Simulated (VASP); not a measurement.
# Ti5B12 (a cell with a defect) in VASP: further runs

Runs on Ti5B12 (a cell with a defect). Level: PBE. Tasks: single point.

All numbers are computed with VASP 6.6.1; they aren't measurements. Logs are shortened: lines on timing, memory, paths and dates and some standing lists are left out, and cuts for length are marked.

### 1 The cell of the first run

The cell holds a defect, 17 atoms: a = 5.318 Å, b = 5.318 Å, c = 6.738 Å, α = 90.00°, β = 90.00°, γ = 120.00°.

### 2 Single point, PBE

Contents of INCAR:

```
SYSTEM = Ti5B12
ALGO = Normal
EDIFF = 1E-6
ENCUT = 420
GGA = PE
GGA_COMPAT = .FALSE.
ISIF = 2
ISMEAR = -1
LASPH = .TRUE.
LCHARG = .FALSE.
LREAL = .FALSE.
LWAVE = .FALSE.
NBANDS = 62
NELM = 120
PREC = Accurate
SIGMA = 1.0
```

Contents of KPOINTS:

```
k-points
0
G
  4 4 3
  0 0 0
```

Contents of POSCAR:

```
Ti5B12
1.0
    4.6051018721      2.6587568610      0.0000000000
   -4.6051019202      2.6587567777      0.0000000000
    0.0000000000      0.0000000000      6.7380527600
Ti B
5 12
Direct
    0.0027128778      0.0015840089     -0.0005927361
    0.3360202633      0.6682305401     -0.0005723768
    0.6693758010      0.3348988353     -0.0005637636
    0.0027229887      0.0015894319      0.4994232566
    0.6693769967      0.3348749650      0.4994417053
    0.0037853806      0.6682547391      0.2496673048
    0.3360275060      0.3360098083      0.2496507366
    0.6682753773      0.0004635534      0.2496339141
    0.0038189086      0.3360172143      0.2496386453
    0.3360437383      0.0004673164      0.2496207278
    0.6683033448      0.6682187704      0.2496388302
    0.0037780215      0.6682176952      0.7492560067
    0.3360477064      0.3360055950      0.7491896199
    0.6682821282      0.0004657694      0.7492233582
    0.0038126130      0.3359785624      0.7491980013
    0.3360569739      0.0004613166      0.7491964846
    0.6683170469      0.6682226989      0.7492302241
```

Potentials or basis: VASP PAW PBE potentials, release 64 (Ti_sv, B).

Run with:

```console
> cat potpaw_PBE.64/Ti_sv/POTCAR potpaw_PBE.64/B/POTCAR > POTCAR
> mpirun -np 1 vasp_std > vasp.out
```

OUTCAR:

```text
SYSTEM = Ti5B12
   EDIFF = 1E-6
   ENCUT = 420
   GGA = PE
   ISIF = 2
   ISMEAR = -1
   LASPH = .TRUE.
   LREAL = .FALSE.
   NELM = 120
   PREC = Accurate

 ion  position               nearest neighbor table
   1  0.003  0.002  0.999-  12 2.45  17 2.45  14 2.45  15 2.45  13 2.45  10 2.45   8 2.45   9 2.45
                            16 2.45   7 2.45  11 2.45   6 2.45
   2  0.336  0.668  0.999-  12 2.44  10 2.44   9 2.44  16 2.44   8 2.44   7 2.44  14 2.44  15 2.44
                            13 2.44   6 2.44  17 2.44  11 2.44
   3  0.669  0.335  0.999-  12 2.45  11 2.45  17 2.45  10 2.45   8 2.45   9 2.45  14 2.45   6 2.45
                             7 2.45  16 2.45  13 2.45  15 2.45
   4  0.003  0.002  0.499-   6 2.45  15 2.45   7 2.45  13 2.45   9 2.45  16 2.45   8 2.45  11 2.45
                            14 2.45  10 2.45  17 2.45  12 2.45
   5  0.669  0.335  0.499-  16 2.45  15 2.45  13 2.45  14 2.45   6 2.45  17 2.45   8 2.45   9 2.45
                            11 2.45  12 2.45  10 2.45   7 2.45
   6  0.004  0.668  0.250-  10 1.77   9 1.77  11 1.78   2 2.44   4 2.45   5 2.45   3 2.45   1 2.45

   7  0.336  0.336  0.250-   9 1.77  11 1.77  10 1.78   2 2.44   4 2.45   5 2.45   3 2.45   1 2.45

   8  0.668  0.000  0.250-  10 1.77  11 1.77   9 1.78   2 2.44   5 2.45   4 2.45   3 2.45   1 2.45

   9  0.004  0.336  0.250-   7 1.77   6 1.77   8 1.78   2 2.44   4 2.45   5 2.45   3 2.45   1 2.45

  10  0.336  0.000  0.250-   8 1.77   6 1.77   7 1.78   2 2.44   4 2.45   5 2.45   3 2.45   1 2.45

  11  0.668  0.668  0.250-   7 1.77   8 1.77   6 1.78   2 2.44   4 2.45   5 2.45   3 2.45   1 2.45

  12  0.004  0.668  0.749-  15 1.77  16 1.77  17 1.78   2 2.44   5 2.45   4 2.45   3 2.45   1 2.45

  13  0.336  0.336  0.749-  15 1.77  17 1.77  16 1.78   2 2.44   4 2.45   5 2.45   1 2.45   3 2.45

  14  0.668  0.000  0.749-  16 1.77  17 1.77  15 1.78   2 2.44   5 2.45   4 2.45   1 2.45   3 2.45

  15  0.004  0.336  0.749-  13 1.77  12 1.77  14 1.78   2 2.44   4 2.45   5 2.45   1 2.45   3 2.45

  16  0.336  0.000  0.749-  14 1.77  12 1.77  13 1.78   2 2.44   5 2.45   4 2.45   1 2.45   3 2.45

  17  0.668  0.668  0.749-  13 1.77  14 1.77  12 1.78   2 2.44   5 2.45   4 2.45   1 2.45   3 2.45

  LATTYP: Found a hexagonal cell.
 ALAT       =     5.3175136388
 C/A-ratio  =     1.2671434843

  Lattice vectors:

 A1 = (   4.6051018721,   2.6587568610,   0.0000000000)
 A2 = (  -4.6051019202,   2.6587567777,   0.0000000000)
 A3 = (   0.0000000000,   0.0000000000,   6.7380527600)

Analysis of symmetry for initial positions (statically):
=====================================================================
 Subroutine PRICEL returns:
 Original cell was already a primitive cell.

 Routine SETGRP: Setting up the symmetry group for a
 hexagonal supercell.

 Subroutine GETGRP returns: Found  1 space group operations
 (whereof  1 operations were pure point group operations)
 out of a pool of 24 trial point group operations.

The static configuration has the point symmetry C_1 .

Analysis of symmetry for dynamics (positions and initial velocities):
=====================================================================
 Subroutine PRICEL returns:
 Original cell was already a primitive cell.

 Routine SETGRP: Setting up the symmetry group for a
 hexagonal supercell.

 Subroutine GETGRP returns: Found  1 space group operations
 (whereof  1 operations were pure point group operations)
 out of a pool of 24 trial point group operations.

The dynamic configuration has the point symmetry C_1 .

 Subroutine INISYM returns: Found  1 space group operations
 (whereof  1 operations are pure point group operations),
 and found     1 'primitive' translations

----------------------------------------------------------------------------------------

                                     Primitive cell

  volume of cell :     164.9994

  direct lattice vectors                    reciprocal lattice vectors
     4.605101872  2.658756861  0.000000000     0.108575229  0.188057817  0.000000000
    -4.605101920  2.658756778  0.000000000    -0.108575232  0.188057815  0.000000000
     0.000000000  0.000000000  6.738052760     0.000000000  0.000000000  0.148410830

  length of vectors
     5.317513639  5.317513639  6.738052760     0.217150461  0.217150461  0.148410830

  position of ions in fractional coordinates (direct lattice)
     0.002712878  0.001584009  0.999407264
     0.336020263  0.668230540  0.999427623
     0.669375801  0.334898835  0.999436236
     0.002722989  0.001589432  0.499423257
     0.669376997  0.334874965  0.499441705
     0.003785381  0.668254739  0.249667305
[... 9 lines left out ...]
     0.336056974  0.000461317  0.749196485
     0.668317047  0.668222699  0.749230224

  ion indices of the primitive-cell ions
   primitive index   ion index
                 1           1
                 2           2
                 3           3
                 4           4
                 5           5
                 6           6
[... 9 lines left out ...]
                16          16
                17          17

----------------------------------------------------------------------------------------

 KPOINTS: k-points

Automatic generation of k-mesh.
 Grid dimensions read from file:
 generate k-points for:    4    4    3

 Generating k-lattice:

  Cartesian coordinates                     Fractional coordinates (reciprocal lattice)
     0.027143807  0.047014454  0.000000000     0.250000000  0.000000000  0.000000000
    -0.027143808  0.047014454  0.000000000     0.000000000  0.250000000  0.000000000
     0.000000000  0.000000000  0.049470277     0.000000000  0.000000000  0.333333333

  Length of vectors
     0.054287615  0.054287615  0.049470277

  Shift w.r.t. Gamma in fractional coordinates (k-lattice)
     0.000000000  0.000000000  0.000000000

 Subroutine IBZKPT returns following result:
 ===========================================

 Found     26 irreducible k-points:

 Following reciprocal coordinates:
            Coordinates               Weight
  0.000000  0.000000  0.000000      1.000000
  0.250000  0.000000  0.000000      2.000000
  0.000000  0.250000  0.000000      2.000000
 -0.250000  0.250000  0.000000      2.000000
  0.500000  0.000000  0.000000      1.000000
  0.000000  0.500000  0.000000      1.000000
[... 16 lines left out ...]
  0.500000  0.250000  0.333333      2.000000
 -0.250000 -0.250000  0.333333      2.000000
 [... further k-points ...]
   k-points           NKPTS =     26   k-points in BZ     NKDIM =     26   number of bands    NBANDS=     62
   number of dos      NEDOS =    301   number of ions     NIONS =     17
   total plane-waves  NPLWV =  62208
   dimension x,y,z NGX =    36 NGY =   36 NGZ =   48
   dimension x,y,z NGXF=    72 NGYF=   72 NGZF=   96
   ions per type =               5  12
   NGX,Y,Z   is equivalent  to a cutoff of  11.25, 11.25, 11.84 a.u.
   NGXF,Y,Z  is equivalent  to a cutoff of  22.51, 22.51, 23.69 a.u.
 SYSTEM =  Ti5B12
   PREC   = accura    normal or accurate (medium, high low for compatibility)
   ISTART =      0    job   : 0-new  1-cont  2-samecut
   ICHARG =      2    charge: 1-file 2-atom 10-const
   ISPIN  =      1    spin polarized calculation?
   LNONCOLLINEAR =      F non collinear calculations
   LSORBIT =      F    spin-orbit coupling
   LASPH  =      T    aspherical Exc in radial PAW
   ENCUT  =  420.0 eV  30.87 Ry    5.56 a.u.   8.89  8.89 11.26*2*pi/ulx,y,z
   NELM   =    120;   NELMIN=  2; NELMDL= -5     # of ELM steps
   EDIFF  = 0.1E-05   stopping-criterion for ELM
   LREAL  =      F    real-space projection
   EDIFFG = 0.1E-04   stopping-criterion for IOM
   NSW    =      0    number of steps for IOM
   IBRION =     -1    ionic relax: 0-MD 1-quasi-New 2-CG
   NFREE  =      0    steps in history (QN), initial steepest desc. (CG)
   ISIF   =      2    stress and relaxation
   ISYM   =      2    0-nonsym 1-usesym 2-fastsym
   POTIM  = 0.5000    time-step for ionic-motion
   TEBEG  =    0.0;   TEEND  =   0.0 temperature during run
   PSTRESS=    0.0 pullay stress
   NELECT =      96.0000    total number of electrons
   NUPDOWN=      -1.0000    fix difference up-down
   EMIN   =  10.00;   EMAX   =-10.00  energy-range for DOS
   EFERMI =   0.00;   METHOD = LEGACY
   ISMEAR =    -1;   SIGMA  =   1.00  broadening in eV -4-tet -1-fermi 0-gaus
   EFERMI_NEDOS =   21; number of points for ismear=-14 and -15
   IALGO  =     38    algorithm
   IMIX   =      4    mixing-type and parameters
     AMIX     =   0.40;   BMIX     =  1.00
     AMIX_MAG =   1.60;   BMIX_MAG =  1.00
  volume/ion in A,a.u.               =       9.71        65.50
  Fermi-wavevector in a.u.,A,eV,Ry     =   1.366694  2.582676 25.413660  1.867851
  Thomas-Fermi vector in A             =   2.492812
   LORBIT       =      0    0 simple, 1 ext, 2 COOP (PROOUT), +10 PAW based schemes
   GGA     = PE    functional components
   LHFCALC =     F    Hartree Fock is set to
   AEXX    =    0.0000 exact exchange contribution
   IVDW    =     0    specifies the selected vdW correction
   LEPSILON=     F    determine dielectric tensor
   LRPA    =     F    only Hartree local field effects (RPA)
 non-spin polarized calculation
  energy-cutoff  :      420.00
  volume of cell :      165.00
 maximum number of plane-waves:      3236
   NGX = 17   NGY = 17   NGZ = 23

 number of electron      96.0000008 magnetization

 Free energy of the ion-electron system (eV)
  ---------------------------------------------------
  ext. energy  EPLUGINS =         0.00000000
  ---------------------------------------------------
  free energy    TOTEN  =      -141.87387747 eV

  energy without entropy =     -121.72910152  energy(sigma->0) =     -131.80148949

 E-fermi :   7.6453     XC(G=0): -11.8429

 val. band max:        7.5784974949   @ k =  -0.2500   0.5000   0.0000
 cond. band min:       7.6499566310   @ k =   0.2500   0.2500   0.0000
 fundamental gap:      0.0714591361
 Fermi energy:         7.6452769503

 k-point     1 :       0.0000    0.0000    0.0000
  band No.  band energies     occupation
      1     -48.8468      2.00000
      2     -48.8224      2.00000
      3     -48.7972      2.00000
      4     -48.7928      2.00000
      5     -48.7871      2.00000
      6     -25.3041      2.00000
[... 1501 lines left out ...]
     59      10.4851      0.11042
     60      10.6527      0.09418

 [... further k-points ...]

 [bands above 60 left out]

------------------------ aborting loop because EDIFF is reached ----------------------------------------

  FORCE on cell =-STRESS in cart. coord.  units (eV):
  Direction    XX          YY          ZZ          XY          YZ          ZX
  --------------------------------------------------------------------------------------
  -------------------------------------------------------------------------------------
  Total       -4.8013696     -4.7737619     -2.4958148      0.0083283     -0.0003464      0.0007468
  in kB      -46.6222744    -46.3541978    -24.2348688      0.0808690     -0.0033637      0.0072517
  external PRESSURE =     -39.0704470 kB  Pullay stress =       0.0000000 kB

 VOLUME and BASIS-vectors are now :
 -----------------------------------------------------------------------------
  energy-cutoff  :      420.00
  volume of cell :      165.00
      direct lattice vectors                 reciprocal lattice vectors
     4.605101872  2.658756861  0.000000000     0.108575229  0.188057817  0.000000000
    -4.605101920  2.658756778  0.000000000    -0.108575232  0.188057815  0.000000000
     0.000000000  0.000000000  6.738052760     0.000000000  0.000000000  0.148410830

 POSITION                                       TOTAL-FORCE (eV/Angst)
 -----------------------------------------------------------------------------------
      0.00520      0.01142      6.73406         0.000241     -0.000461      0.001432
     -1.52986      2.67006      6.73420         0.001138      0.000958     -0.000235
      1.54030      2.67012      6.73425         0.000300     -0.000721     -0.000467
      0.00522      0.01147      3.36514         0.000833     -0.000964      0.000288
      1.54042      2.67006      3.36526        -0.001158      0.000115     -0.001257
     -3.05995      1.78679      1.68227        -0.010548     -0.007643     -0.000247
[... 9 lines left out ...]
      1.54545      0.89472      5.04813        -0.014118      0.007241     -0.000051
      0.00043      3.55353      5.04835         0.010453      0.007020     -0.001973
 -----------------------------------------------------------------------------------
    total drift:                               -0.000487     -0.001128     -0.000748

  FREE ENERGIE OF THE ION-ELECTRON SYSTEM (eV)
  ---------------------------------------------------
  free  energy   TOTEN  =      -141.8738774735 eV

  energy  without entropy=     -121.7291015161  energy(sigma->0) =     -131.80148949
```

Wall time 15 min (1 thread of Intel Xeon 8259CL, shared host); peak memory 0.32 GiB.

Results:

```
Free energy            : -141.8739 eV
Pressure               : -3.9 GPa
Largest force          : 0.017 eV/Å
Band gap on the k mesh : zero (bands 48 and 49 overlap by 0.77 eV)
```

Forces on the atoms (eV/Å):
```
Ti   0.000  0.000  0.001
Ti   0.001  0.001  0.000
Ti   0.000 -0.001  0.000
Ti   0.001 -0.001  0.000
Ti  -0.001  0.000 -0.001
B   -0.011 -0.008  0.000
B    0.015 -0.007  0.001
B    0.000  0.016  0.001
B   -0.001 -0.016  0.002
B   -0.014  0.009  0.003
B    0.010  0.007  0.002
B   -0.011 -0.006 -0.004
B    0.015 -0.008  0.000
B    0.000  0.015 -0.002
B   -0.001 -0.014  0.000
B   -0.014  0.007  0.000
B    0.010  0.007 -0.002
```

Levels at points of the mesh, in eV from the Fermi level:
```
           k point  band 45  band 46  band 47  band 48  band 49  band 50  band 51  band 52
(0.00, 0.00, 0.00)    -0.99    -0.66    -0.65     0.05     0.05     1.17     1.17     1.19
(0.50, 0.00, 0.00)    -1.50    -1.02    -0.80    -0.35    -0.21     0.44     1.45     1.93
(0.00, 0.50, 0.00)    -1.50    -1.02    -0.80    -0.35    -0.21     0.44     1.45     1.93
(0.50, 0.50, 0.00)    -1.50    -1.02    -0.80    -0.35    -0.21     0.44     1.45     1.93
```

Caveat: so wide a smearing shifts energies and pressures.

### 3 Single point, PBE

INCAR is that of step 2.

KPOINTS is that of step 2.

Contents of POSCAR:

```
Ti5B12
1.0
    4.6051018700      2.6587568600      0.0000000000
   -4.6051019200      2.6587567800      0.0000000000
    0.0000000000      0.0000000000      6.7380527600
Ti B
5 12
Direct
    0.0008948258      0.0005115544     -0.0002082605
    0.3342307200      0.6671935633     -0.0002038574
    0.6675461947      0.3338409106     -0.0001822888
    0.3342529521     -0.3327884746      0.4997926888
    0.6675846491      0.3338673361      0.4998096847
    0.0009081973      0.6682608943      0.2500631571
    0.3331558137      0.3327833638      0.2500474053
    0.6686345330      0.0005148886      0.2500499302
    0.0009039195      0.3327777925      0.2500593585
    0.3331713858      0.0005235225      0.2500394521
    0.6686344556      0.6682521793      0.2500476920
    0.0009008235      0.6682655433      0.7495718353
    0.3331713380      0.3327951325      0.7495653799
    0.6686393190      0.0005291214      0.7495911429
    0.0009051059      0.3327771729      0.7495552594
    0.3331762527      0.0005359346      0.7495916929
    0.6686340930      0.6682469034      0.7495701072
```

Potentials or basis: VASP PAW PBE potentials, release 64 (Ti_sv, B).

Run with:

```console
> cat potpaw_PBE.64/Ti_sv/POTCAR potpaw_PBE.64/B/POTCAR > POTCAR
> mpirun -np 1 vasp_std > vasp.out
```

Wall time 14 min (1 thread of Intel Xeon 8259CL, shared host); peak memory 0.32 GiB.

Results (log left out):

- Free energy: -141.8739 eV
- Pressure: -3.9 GPa
- Largest force: 0.013 eV/Å
- Band gap on the k mesh: zero (bands 48 and 49 overlap by 0.77 eV)

Forces in eV/Å, atoms in the order of the input:
```
Ti   0.000  0.000  0.001
Ti   0.000  0.000  0.001
Ti   0.001  0.001  0.000
Ti   0.001 -0.001  0.001
Ti  -0.001  0.000  0.000
B    0.010 -0.006  0.000
B    0.002  0.012  0.001
B   -0.009 -0.005  0.000
B   -0.011  0.006  0.000
B    0.009  0.005  0.001
B   -0.001 -0.011  0.001
B    0.012 -0.005 -0.001
B    0.001  0.011 -0.001
B   -0.009 -0.006 -0.001
B   -0.012  0.006  0.000
B    0.009  0.005 -0.002
B   -0.001 -0.011 -0.001
```

Stress tensor (GPa, compression positive):
```
-4.65  0.01  0.00
 0.01 -4.67  0.00
 0.00  0.00 -2.47
```

Levels at points of the mesh, in eV from the Fermi level:
| k point | band 44 | band 45 | band 46 | band 47 | band 48 | band 49 | band 50 | band 51 | band 52 | band 53 |
| --- | --- | --- | --- | --- | --- | --- | --- | --- | --- | --- |
| (0.00, 0.00, 0.00) | -1.39 | -0.99 | -0.66 | -0.66 | 0.05 | 0.05 | 1.17 | 1.17 | 1.19 | 1.19 |
| (0.50, 0.00, 0.00) | -2.15 | -1.50 | -1.02 | -0.80 | -0.35 | -0.21 | 0.44 | 1.45 | 1.93 | 2.10 |
| (0.00, 0.50, 0.00) | -2.15 | -1.50 | -1.02 | -0.80 | -0.35 | -0.21 | 0.44 | 1.45 | 1.93 | 2.10 |
| (0.50, 0.50, 0.00) | -2.15 | -1.50 | -1.02 | -0.80 | -0.35 | -0.21 | 0.44 | 1.45 | 1.93 | 2.10 |

Caveat: so wide a smearing shifts energies and pressures.

The «fundamental gap» in VASP's log is the distance between the sampled levels on either side of the Fermi energy, which even a metal has on a finite mesh.

Checking the settings:

There is a warning in the output of the VASP runs behind these results:

```
Your highest band is occupied at some k-points! Unless you are
performing a calculation for an insulator or semiconductor, without
unoccupied bands, you have included TOO FEW BANDS!! Please increase
the parameter NBANDS in file INCAR to ensure that the highest band
is unoccupied at all k-points. It is always recommended to include
a few unoccupied bands to accelerate the convergence of
molecular-dynamics runs (even for insulators or semiconductors),
since the presence of unoccupied bands improves wavefunction
prediction and helps to suppress 'band-crossings'.
```

With so few bands the highest one wasn't always empty. A run without an empty band can't tell whether further states should be occupied, and if they should, its results are off.

Each run in the table below was done again with the change shown and all else as before. The warning no longer appears. Rows with the same label are different runs.

| run | change | quantity | first run | second run |
| --- | --- | --- | --- | --- |
| Ti5B12, PBE, 4×4×3 mesh | NBANDS 62 → 87 | energy per atom, σ → 0 (eV) | -7.7530 | -7.7282 |
| Ti5B12, PBE, 4×4×3 mesh | NBANDS 62 → 87 | energy per atom, σ → 0 (eV) | -7.7530 | -7.7282 |

As far as this setting goes, the second runs' values are the better ones. The other settings and the input cells are as before, and weren't tested. What the text above works out from the first values needs another look.

All runs used VASP 6.6.1, the later ones in a build with local bug fixes that don't change this comparison. The second runs took 292 s to 293 s each on one core of an Intel Xeon, on a shared host.
